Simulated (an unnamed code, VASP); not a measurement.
# ZrSe2 in two plane-wave programs, part 2 of 2

Wanted: the spread between two codes on one cell, functional and k mesh. The cell is taken from a series of runs on this material, whose earlier steps may have relaxed, scaled, displaced or heated it; both programs get it as it stands.

VASP 6.6.1 and the unnamed code.

So far: Set-up; the unnamed code: zone-centre phonons, LDA.

### Step 3. VASP: zone-centre phonons, LDA

Level of this step: LDA; plane waves and PAW (Zr_sv, Se) (VASP).

The same cell, functional (in two slightly different forms) and mesh now go to VASP, with its own data sets.

Lines of VASP's logs that name or quote its potential files are left out.

INCAR

```
SYSTEM = ZrSe2
PREC = Accurate
ENCUT = 500
EDIFF = 1E-08
NELM = 120
ISMEAR = 0
SIGMA = 0.01
LREAL = .FALSE.
ALGO = Normal
GGA = PW92
NBANDS = 18
LASPH = .TRUE.
LORBIT = 11
LWAVE = .FALSE.
LCHARG = .FALSE.
ISIF = 2
LDIPOL = .TRUE.
IDIPOL = 3
DIPOL = 0.5 0.5 0.328
LVHAR = .TRUE.
IBRION = 8
GGA_COMPAT = .FALSE.
EFERMI = MIDGAP
NELMDL = -8
KPAR = 2
```

POSCAR

```
ZrSe2
1.0
    3.6130792839      0.0000000000      0.0000000000
   -1.8065396420      3.0664380768      0.0000000000
    0.0000000000      0.0000000000     30.4600000000
Zr Se
1 2
Direct
    0.3314582705      0.6629165409      0.3282994091
    0.6676041982      0.3352083962      0.3835510295
    0.6676041982      0.3352083962      0.2730477887
```

KPOINTS

```
Automatic mesh
0
Gamma
9 9 1
0 0 0
```

Potentials, in the order of the species: Zr_sv and Se (LDA family, release 64).

The run is started by

```console
> mpirun -np 2 vasp_std
```

Numbers of over 12 decimals in the logs are rounded to 6 here.

The log of the run:

```text
[banner, memory and clock lines left out]
running    2 mpi-ranks, on    1 nodes
 distrk:  each k-point on    1 cores,    2 groups
 distr:  one band on    1 cores,    1 groups

 POSCAR found type information on POSCAR ZrSe
 POSCAR found :  2 types and       3 ions
|                                                                             |
|               ----> ADVICE to this user running VASP <----                  |
|                                                                             |
|     You enforced a specific xc type in the INCAR file but a different       |
|     [... a line on the potential file left out ...]
|     I HOPE YOU KNOW WHAT YOU ARE DOING!                                     |
|                                                                             |

 LDA part: xc-table for (Slater(with rela. corr.)+PW92), standard interpolation
 POSCAR, INCAR and KPOINTS ok, starting setup
 FFT: planning ... GRIDC
 FFT: planning ... GRID_SOFT
 FFT: planning ... GRID
 WAVECAR not read
 entering main loop
       N       E                     dE             d eps       ncg     rms          rms(c)
DAV:   1     0.160930239921E+03    0.16093E+03   -0.97832E+03  1172   0.932E+02
DAV:   2    -0.255353908382E+01   -0.16348E+03   -0.16002E+03  1244   0.211E+02
DAV:   3    -0.219427657583E+02   -0.19389E+02   -0.19336E+02  1682   0.652E+01
DAV:   4    -0.224772211215E+02   -0.53446E+00   -0.53342E+00  1262   0.104E+01
DAV:   5    -0.225038309130E+02   -0.26610E-01   -0.26577E-01  1472   0.180E+00
DAV:   6    -0.225041947136E+02   -0.36380E-03   -0.36373E-03  1228   0.247E-01
DAV:   7    -0.225042061535E+02   -0.11440E-04   -0.11439E-04  1408   0.342E-02
DAV:   8    -0.225042063093E+02   -0.15577E-06   -0.15561E-06  1244   0.493E-03    0.147E+01
DAV:   9    -0.211690378099E+02    0.13352E+01   -0.52932E+00  1052   0.124E+01    0.624E+00
DAV:  10    -0.210566117096E+02    0.11243E+00   -0.85040E-01  1088   0.478E+00    0.245E+00
DAV:  11    -0.210327860736E+02    0.23826E-01   -0.15546E-01  1120   0.207E+00    0.462E-01
DAV:  12    -0.210308356100E+02    0.19505E-02   -0.11344E-02  1328   0.720E-01    0.204E-01
DAV:  13    -0.210304874299E+02    0.34818E-03   -0.25771E-03  1136   0.339E-01    0.701E-02
DAV:  14    -0.210305579212E+02   -0.70491E-04   -0.29514E-04  1064   0.118E-01    0.429E-02
[...]
DAV:  22    -0.210315713507E+02   -0.43984E-05   -0.10151E-07  1104   0.140E-03    0.576E-04
DAV:  23    -0.210315781855E+02   -0.68348E-05   -0.27252E-07   974   0.132E-03    0.366E-04
DAV:  24    -0.210315808942E+02   -0.27088E-05   -0.82604E-08  1084   0.932E-04    0.414E-04
DAV:  25    -0.210315821374E+02   -0.12432E-05   -0.29307E-08  1004   0.559E-04    0.179E-04
DAV:  26    -0.210315825680E+02   -0.43063E-06   -0.16700E-09   944   0.233E-04    0.601E-05
DAV:  27    -0.210315827824E+02   -0.21440E-06   -0.43041E-10   936   0.117E-04    0.401E-05
DAV:  28    -0.210315828358E+02   -0.53333E-07    0.77129E-10   820   0.778E-05    0.184E-05
DAV:  29    -0.210315828446E+02   -0.88489E-08    0.99889E-10   580   0.285E-05
   1 F= -.21031583E+02 E0= -.21031583E+02  d E =0.000000E+00
 Linear response reoptimize wavefunctions to high precision
DAV:   1    -0.210315828497E+02   -0.50827E-08    0.99567E-10   704   0.186E-05
DAV:   2    -0.210315828497E+02    0.49113E-10    0.10388E-09   570   0.609E-06
DAV:   3    -0.210315828497E+02   -0.63665E-10    0.10284E-09   544   0.295E-06
 Linear response DOF=           6
 Linear response progress:
  Degree of freedom:   1/  6
       N       E                     dE             d eps       ncg     rms          rms(c)
RMM:   1    -0.690432702307E+00   -0.69043E+00    0.29080E+00  1676   0.138E+01
RMM:   2    -0.639948751080E+00    0.50484E-01   -0.18093E-01  2340   0.256E+00    0.209E-01
RMM:   3    -0.641919576744E+00   -0.19708E-02   -0.36276E-02  2625   0.749E-01    0.865E-02
RMM:   4    -0.644066090276E+00   -0.21465E-02   -0.67165E-03  3340   0.267E-01    0.499E-02
RMM:   5    -0.644429521817E+00   -0.36343E-03   -0.69012E-04  3295   0.925E-02    0.146E-02
RMM:   6    -0.644382753297E+00    0.46769E-04   -0.11327E-04  3406   0.399E-02    0.218E-03
RMM:   7    -0.644350792262E+00    0.31961E-04   -0.39546E-05  3441   0.187E-02    0.144E-03
[...]
RMM:  10    -0.642371514644E+00    0.83513E-06   -0.31834E-06  2219   0.373E-03    0.212E-04
RMM:  11    -0.642372348748E+00   -0.83410E-06   -0.30391E-06  2187   0.261E-03    0.125E-04
RMM:  12    -0.642373121805E+00   -0.77306E-06   -0.25417E-06  2188   0.194E-03    0.439E-05
RMM:  13    -0.642373646472E+00   -0.52467E-06   -0.20252E-06  2319   0.147E-03    0.202E-05
RMM:  14    -0.642374023671E+00   -0.37720E-06   -0.13949E-06  2255   0.116E-03    0.324E-05
RMM:  15    -0.642373800680E+00    0.22299E-06   -0.12633E-06  2169   0.945E-04    0.508E-05
RMM:  16    -0.642374062826E+00   -0.26215E-06   -0.13623E-06  2130   0.799E-04    0.579E-05
RMM:  17    -0.642374278632E+00   -0.21581E-06   -0.62356E-07  2026   0.679E-04    0.603E-05
RMM:  18    -0.642374707117E+00   -0.42848E-06   -0.58164E-07  2078   0.595E-04    0.596E-05
 first order change of Fermi-energy   0.46813E+00
 force on displaced ion       1 direction 2 :   0.000  -7.295   0.000
 Linear response progress:
  Degree of freedom:   3/  6
[...]
RMM:  14    -0.788466421871E+00    0.32781E-05    0.12560E-06  1938   0.196E-03    0.909E-05
[...]
RMM:  27    -0.788448912056E+00    0.38500E-07   -0.81536E-07  1883   0.285E-04    0.594E-05
RMM:  28    -0.788448898090E+00    0.13967E-07   -0.73165E-07  1920   0.253E-04    0.654E-05
RMM:  29    -0.788448885749E+00    0.12341E-07   -0.75278E-07  1783   0.227E-04    0.713E-05
RMM:  30    -0.788448874919E+00    0.10830E-07   -0.55285E-07  1569   0.203E-04    0.769E-05
RMM:  31    -0.788448880601E+00   -0.56827E-08   -0.59519E-07  1031   0.182E-04    0.829E-05
RMM:  32    -0.788448868523E+00    0.12078E-07   -0.55600E-07  1353   0.164E-04    0.872E-05
RMM:  33    -0.788448871611E+00   -0.30883E-08   -0.51515E-07   893   0.146E-04    0.925E-05
RMM:  34    -0.788448874307E+00   -0.26958E-08   -0.39395E-07   882   0.131E-04    0.967E-05
 first order change of Fermi-energy   0.37110E+00
 force on displaced ion       1 direction 3 :   0.000  -0.002 -41.442
 Linear response progress:
  Degree of freedom:   4/  6
       N       E                     dE             d eps       ncg     rms          rms(c)
RMM:   1    -0.842781415859E-01   -0.84278E-01   -0.22363E-02  3766   0.131E+00
RMM:   2    -0.779290678841E-01    0.63491E-02   -0.70666E-03  2855   0.392E-01    0.951E-02
RMM:   3    -0.782360589739E-01   -0.30699E-03   -0.86135E-04  3109   0.131E-01    0.528E-02
RMM:   4    -0.786333822992E-01   -0.39732E-03   -0.28342E-04  3066   0.773E-02    0.969E-03
RMM:   5    -0.786332427052E-01    0.13959E-06   -0.80481E-05  3483   0.314E-02    0.535E-03
RMM:   6    -0.786357613750E-01   -0.25187E-05   -0.15923E-05  3559   0.131E-02    0.267E-03
RMM:   7    -0.786418762109E-01   -0.61148E-05    0.66265E-07  3597   0.591E-03    0.167E-03
RMM:   8    -0.786440805336E-01   -0.22043E-05    0.13844E-07  3610   0.294E-03    0.363E-04
RMM:   9    -0.786444432974E-01   -0.36276E-06    0.74687E-06  3710   0.140E-03    0.297E-04
RMM:  10    -0.786446200561E-01   -0.17676E-06   -0.76108E-07  3728   0.714E-04    0.848E-05
RMM:  11    -0.786446799250E-01   -0.59869E-07    0.26304E-06  3802   0.368E-04    0.485E-05
RMM:  12    -0.786446386809E-01    0.41244E-07   -0.83633E-08  3830   0.189E-04    0.179E-05
RMM:  13    -0.786446329624E-01    0.57186E-08    0.67990E-07  3775   0.101E-04    0.408E-06
RMM:  14    -0.786446243354E-01    0.86270E-08   -0.48300E-08  3835   0.545E-05    0.585E-06
 first order change of Fermi-energy  -0.54744E-04
 force on displaced ion       2 direction 1 :  -2.887   0.029  -0.004
 Linear response progress:
  Degree of freedom:   5/  6
       N       E                     dE             d eps       ncg     rms          rms(c)
RMM:   1    -0.835126195649E-01   -0.83513E-01   -0.22020E-02  2283   0.130E+00
RMM:   2    -0.774340504437E-01    0.60786E-02   -0.72075E-03  1749   0.388E-01    0.945E-02
RMM:   3    -0.777498395069E-01   -0.31579E-03   -0.83648E-04  1905   0.130E-01    0.525E-02
[... 4 lines left out ...]
RMM:   8    -0.781635831015E-01   -0.25915E-05   -0.38177E-06  2159   0.306E-03    0.571E-04
RMM:   9    -0.781640859503E-01   -0.50285E-06    0.45119E-06  2275   0.148E-03    0.263E-04
RMM:  10    -0.781642582400E-01   -0.17229E-06    0.26755E-07  2239   0.737E-04    0.625E-05
RMM:  11    -0.781643101071E-01   -0.51867E-07    0.23832E-06  2325   0.371E-04    0.358E-05
RMM:  12    -0.781643409216E-01   -0.30814E-07   -0.98664E-08  2282   0.193E-04    0.294E-05
RMM:  13    -0.781642813678E-01    0.59554E-07    0.67081E-07  2322   0.102E-04    0.685E-06
RMM:  14    -0.781642821346E-01   -0.76676E-09   -0.15836E-07  2333   0.550E-05    0.809E-06
RMM:  15    -0.781642931149E-01   -0.10980E-07    0.17069E-07  2211   0.312E-05    0.654E-06
RMM:  16    -0.781642884701E-01    0.46448E-08   -0.23065E-08  2269   0.175E-05    0.132E-06
 first order change of Fermi-energy  -0.23372E+00
 force on displaced ion       2 direction 2 :   0.000  -2.441  -0.084
 Linear response progress:
  Degree of freedom:   6/  6
       N       E                     dE             d eps       ncg     rms          rms(c)
RMM:   1    -0.154676947937E+00   -0.15468E+00   -0.13746E-01  2326   0.171E+00
RMM:   2    -0.118225606716E+00    0.36451E-01   -0.20372E-02  1750   0.630E-01    0.252E-01
RMM:   3    -0.115499900046E+00    0.27257E-02   -0.10016E-02  1657   0.323E-01    0.191E-01
[... 15 lines left out ...]
RMM:  19    -0.114618162593E+00    0.24493E-06   -0.90333E-08  2014   0.455E-05    0.302E-06
RMM:  20    -0.114618130368E+00    0.32225E-07   -0.83146E-08  2095   0.234E-05    0.257E-06
RMM:  21    -0.114618129335E+00    0.10330E-08   -0.82223E-09  2063   0.126E-05    0.140E-06
 first order change of Fermi-energy   0.12489E+00
 force on displaced ion       2 direction 3 :   0.000  -0.049  -4.145
 Linear response finished
```

Parts of OUTCAR (step 3):

```text
ion  position               nearest neighbor table
   1  0.331  0.663  0.328-   2 2.66   3 2.66   2 2.67   3 2.67   2 2.67   3 2.67
   2  0.668  0.335  0.384-   1 2.66   1 2.67   1 2.67
   3  0.668  0.335  0.273-   1 2.66   1 2.67   1 2.67

  LATTYP: Found a base centered orthorhombic cell.
 ALAT       =     3.6130792839
 B/A-ratio  =     1.6974097914
 C/A-ratio  =     8.4304820367

 Subroutine GETGRP returns: Found  4 space group operations
 (whereof  2 operations were pure point group operations)

The static configuration has the point symmetry C_1h.
 The point group associated with its full space group is C_2v.

 Found     25 irreducible k-points:

   k-points           NKPTS =     25   k-points in BZ     NKDIM =     25   number of bands    NBANDS=     18

   dimension x,y,z NGX =    28 NGY =   28 NGZ =  224
   dimension x,y,z NGXF=    56 NGYF=   56 NGZF=  448

   ENCUT  =  500.0 eV  36.75 Ry    6.06 a.u.   6.59  6.49 55.54*2*pi/ulx,y,z

   NELECT =      24.0000    total number of electrons

 k-points in reciprocal lattice and weights: Automatic mesh
   0.00000000  0.00000000  0.00000000       0.012
   0.11111111  0.00000000  0.00000000       0.049
   0.22222222  0.00000000  0.00000000       0.049
   0.33333333  0.00000000  0.00000000       0.049
   0.44444444  0.00000000  0.00000000       0.049
   0.00000000  0.11111111  0.00000000       0.025
   0.11111111  0.11111111  0.00000000       0.049
   0.22222222  0.11111111  0.00000000       0.049
   0.33333333  0.11111111  0.00000000       0.049
[...]
0.00000000  0.44444444  0.00000000       0.025
   0.11111111  0.44444444  0.00000000       0.025

 dipolmoment           0.000000      0.000000      0.000000 electrons x Angstroem

 average (electrostatic) potential at core
       1 -87.2025       2 -67.2426       3 -67.2426

  Total        0.5308313      1.1610354      0.1068307     -0.0000000      0.0000000      0.0000000
  in kB        2.5201449      5.5120668      0.5071836     -0.0000000      0.0000000      0.0000000
  external PRESSURE =       2.8464651 kB  Pullay stress =       0.0000000 kB

  energy-cutoff  :      500.00
  volume of cell :      337.47
      direct lattice vectors                 reciprocal lattice vectors
     3.613079284  0.000000000  0.000000000     0.276772227  0.163055632  0.000000000
    -1.806539642  3.066438077  0.000000000     0.000000000  0.326111265  0.000000000
     0.000000000  0.000000000 30.460000000     0.000000000  0.000000000  0.032829941

 POSITION                                       TOTAL-FORCE (eV/Angst)
 -----------------------------------------------------------------------------------
      0.00000      2.03279     10.00000         0.000000     -0.000789      0.000000
      1.80654      1.02790     11.68296        -0.000000      0.000395      0.034699
      1.80654      1.02790      8.31704        -0.000000      0.000395     -0.034699
 -----------------------------------------------------------------------------------
    total drift:                               -0.000000      0.000086      0.000013

 Eigenvectors and eigenvalues of the dynamical matrix
 ----------------------------------------------------

   1 f  =   10.860620 THz    68.239288 2PiTHz  362.271288 cm-1    44.915895 meV
             X         Y         Z           dx          dy          dz
      0.000000  2.032793 10.000000    -0.000000   -0.000000   -0.975386
      1.806540  1.027896 11.682964    -0.000000    0.001658    0.155911
      1.806540  1.027896  8.317036     0.000000   -0.001658    0.155911

   2 f  =    6.575020 THz    41.312072 2PiTHz  219.319073 cm-1    27.192087 meV
             X         Y         Z           dx          dy          dz
      0.000000  2.032793 10.000000     0.000000   -0.016366    0.000000
      1.806540  1.027896 11.682964    -0.000000    0.008979    0.706955
      1.806540  1.027896  8.317036    -0.000000    0.008979   -0.706955

   3 f  =    5.917232 THz    37.179067 2PiTHz  197.377626 cm-1    24.471696 meV
             X         Y         Z           dx          dy          dz
      0.000000  2.032793 10.000000     0.796543   -0.000000    0.000000
      1.806540  1.027896 11.682964    -0.427504    0.000000   -0.000000
      1.806540  1.027896  8.317036    -0.427504    0.000000    0.000000

   4 f  =    5.552850 THz    34.889587 2PiTHz  185.223149 cm-1    22.964733 meV
             X         Y         Z           dx          dy          dz
      0.000000  2.032793 10.000000     0.000000    0.795908   -0.000000
      1.806540  1.027896 11.682964    -0.000000   -0.427844    0.014646
      1.806540  1.027896  8.317036    -0.000000   -0.427844   -0.014646

   5 f  =    2.252995 THz    14.155982 2PiTHz   75.151808 cm-1     9.317632 meV
             X         Y         Z           dx          dy          dz
      0.000000  2.032793 10.000000    -0.000000    0.000000    0.000000
      1.806540  1.027896 11.682964    -0.707107    0.000000    0.000000
      1.806540  1.027896  8.317036     0.707107   -0.000000    0.000000

   6 f  =    1.953293 THz    12.272904 2PiTHz   65.154854 cm-1     8.078169 meV
             X         Y         Z           dx          dy          dz
      0.000000  2.032793 10.000000    -0.000000    0.000000    0.003785
      1.806540  1.027896 11.682964     0.000000    0.707089    0.004321
      1.806540  1.027896  8.317036    -0.000000   -0.707089    0.004321

   7 f/i=    0.001493 THz     0.009382 2PiTHz    0.049808 cm-1     0.006175 meV
             X         Y         Z           dx          dy          dz
      0.000000  2.032793 10.000000     0.000000    0.605197    0.000000
      1.806540  1.027896 11.682964     0.000000    0.562911   -0.000144
      1.806540  1.027896  8.317036     0.000000    0.562911    0.000144

   8 f/i=    0.003868 THz     0.024303 2PiTHz    0.129019 cm-1     0.015996 meV
             X         Y         Z           dx          dy          dz
      0.000000  2.032793 10.000000     0.604583   -0.000000    0.000000
      1.806540  1.027896 11.682964     0.563241   -0.000000    0.000000
      1.806540  1.027896  8.317036     0.563241   -0.000000   -0.000000

   9 f/i=    4.949249 THz    31.097046 2PiTHz  165.089164 cm-1    20.468438 meV
             X         Y         Z           dx          dy          dz
      0.000000  2.032793 10.000000     0.000000   -0.000000   -0.220471
      1.806540  1.027896 11.682964    -0.000000    0.004805   -0.689691
      1.806540  1.027896  8.317036     0.000000   -0.004805   -0.689691

 ELASTIC MODULI CONTR FROM IONIC RELAXATION (kBar)
 Direction    XX          YY          ZZ          XY          YZ          ZX
 --------------------------------------------------------------------------------
 XX         -64.6811     -6.3967   -120.6907      0.0000     -0.0000     -0.0000
 YY          -6.3967    -74.2938   -117.0882      0.0000     -0.0000      0.0000
 ZZ        -120.6907   -117.0882   -375.3076      0.0000     -0.0000      0.0000
 XY           0.0000      0.0000      0.0000    -22.5843      0.0000      0.0000
 YZ          -0.0000     -0.0000     -0.0000      0.0000    -35.3220      0.0000
 ZX          -0.0000      0.0000      0.0000      0.0000      0.0000    -33.9160
 --------------------------------------------------------------------------------

 vacuum level on the upper side and lower side of the slab         2.281         2.281
```

The gap is read on the k-mesh alone, so it is an upper bound where the band edges lie off the mesh. Energies printed during the response cycles are not total energies of the cell.

### Step 4. Comparison

Known differences besides the potentials themselves: fixed occupations in the unnamed code, narrow Gaussian smearing in VASP; the unnamed code cuts the interaction across the vacuum, VASP repeats the sheet with a dipole correction (LDIPOL); the data sets hold 44 valence electrons in the unnamed code (on its PAW soft_1 files) and 24 in VASP; the cutoff is 420 eV in the unnamed code and 500 eV in VASP; VASP's log shows a relativistic correction to its local exchange, the unnamed code's none. Total energies have different zeros and are not compared.

Both answers:

| quantity | unnamed code | VASP | difference |
| --- | --- | --- | --- |
| frequency 1 of the sorted lists (cm⁻¹) | 0.0 | -165.1 | +165.1 |

That frequency is where the two lists differ most. Here are all the zone-centre modes by rising frequency (cm⁻¹; imaginary ones negative). Three are rigid translations and should lie at zero:

```
program                                                      modes
 unnamed     0.0, 0.0, 0.0, 64.6, 74.4, 184.2, 196.1, 218.5, 265.3
   VASP  -165.1, -0.1, 0.0, 65.2, 75.2, 185.2, 197.4, 219.3, 362.3
```

Not compared: the zone-centre modes one by one (VASP has an acoustic mode far from zero). Where the cell holds vacuum, a pressure given here is an average over it and none of the material.

### Step 5. Results

- difference in frequency 1 of the sorted lists (zone-centre phonons, LDA): 165 cm⁻¹

In words: The difference in frequency 1 of the sorted lists is 165 cm⁻¹ (zone-centre phonons, LDA). The data sets hold unlike numbers of valence electrons (44 in the unnamed code and 24 in VASP), so part of the differences may come from the potentials. What causes the difference of the zone-centre phonons, LDA pair stays open here. 1 further pair of this series is not shown here. Such differences can come from data sets, numerical settings and the points named under the comparisons, not from the functional's error against experiment.

### Rerun: the dipole correction in a response run

The input of VASP's phonon run in step 3 combines linear response (IBRION = 8) with the dipole correction (LDIPOL). VASP doesn't warn of that, but in this version the combination can spoil the modes that move atoms along the normal. The modes show it: a free slab can be moved in any direction at no cost, so three of them must be zero, yet only two lie within 10 cm⁻¹ of zero.

The rerun leaves the dipole correction out. Changes to INCAR:

```diff
-LDIPOL = .TRUE.
-IDIPOL = 3
-DIPOL = 0.5 0.5 0.328
-LVHAR = .TRUE.
-KPAR = 2
+KPAR = 4
```

KPAR shares the k points among the ranks. Before and after:

| run | LDIPOL |
| --- | --- |
| first run | on |
| rerun | off |
| finite displacements | on |

The modes in cm⁻¹, with imaginary ones negative and each column sorted, so that a row need not be the same vibration throughout:

| no. | first run | rerun | finite displacements | unnamed code, unchanged |
| --- | --- | --- | --- | --- |
| 1 | -165.1 | -0.1 | -0.1 | 0.0 |
| 2 | -0.1 | -0.1 | 0.0 | 0.0 |
| 3 | 0.0 | 0.0 | 0.0 | 0.0 |
| 4 | 65.2 | 65.1 | 65.1 | 64.6 |
| 5 | 75.2 | 75.2 | 75.0 | 74.4 |
| 6 | 185.2 | 185.2 | 185.2 | 184.2 |
| 7 | 197.4 | 197.2 | 197.1 | 196.1 |
| 8 | 219.3 | 219.2 | 219.2 | 218.5 |
| 9 | 362.3 | 265.3 | 265.9 | 265.3 |

Finite displacements (IBRION = 6) are an independent check, and do work with the dipole correction. Row by row, the rerun and that check differ by at most 0.6 cm⁻¹. The first run was on 2 MPI ranks of Intel Xeon Platinum 8488C (Sapphire Rapids), shared host. The new runs used another build of VASP 6.6.1, on 4 MPI ranks of AMD EPYC (Zen 5) in a virtual machine, shared host.

Row by row, the first run and the rerun differ most at no. 1 (-165.1 against -0.1 cm⁻¹) and no. 9 (362.3 against 265.3 cm⁻¹). Row by row, the rerun and the unnamed code differ by at most 1.2 cm⁻¹. The new values replace the first ones. The other numbers above are still those of the first settings.

[Lines on the potential files, build, host, timing and source positions are cut from VASP's logs without a mark.]

[Logs are printed without paths, hosts, clocks, repeated set-up lines and the standing remarks that a program may print on its own settings, such as how far it seeks lower states.]

[Hosts, paths, dates, database ids (printed as entryN), source tags and the programs' standing remarks are cut or masked in the printed files.]

[VASP runs that did not converge can be left out without a line of their own.]
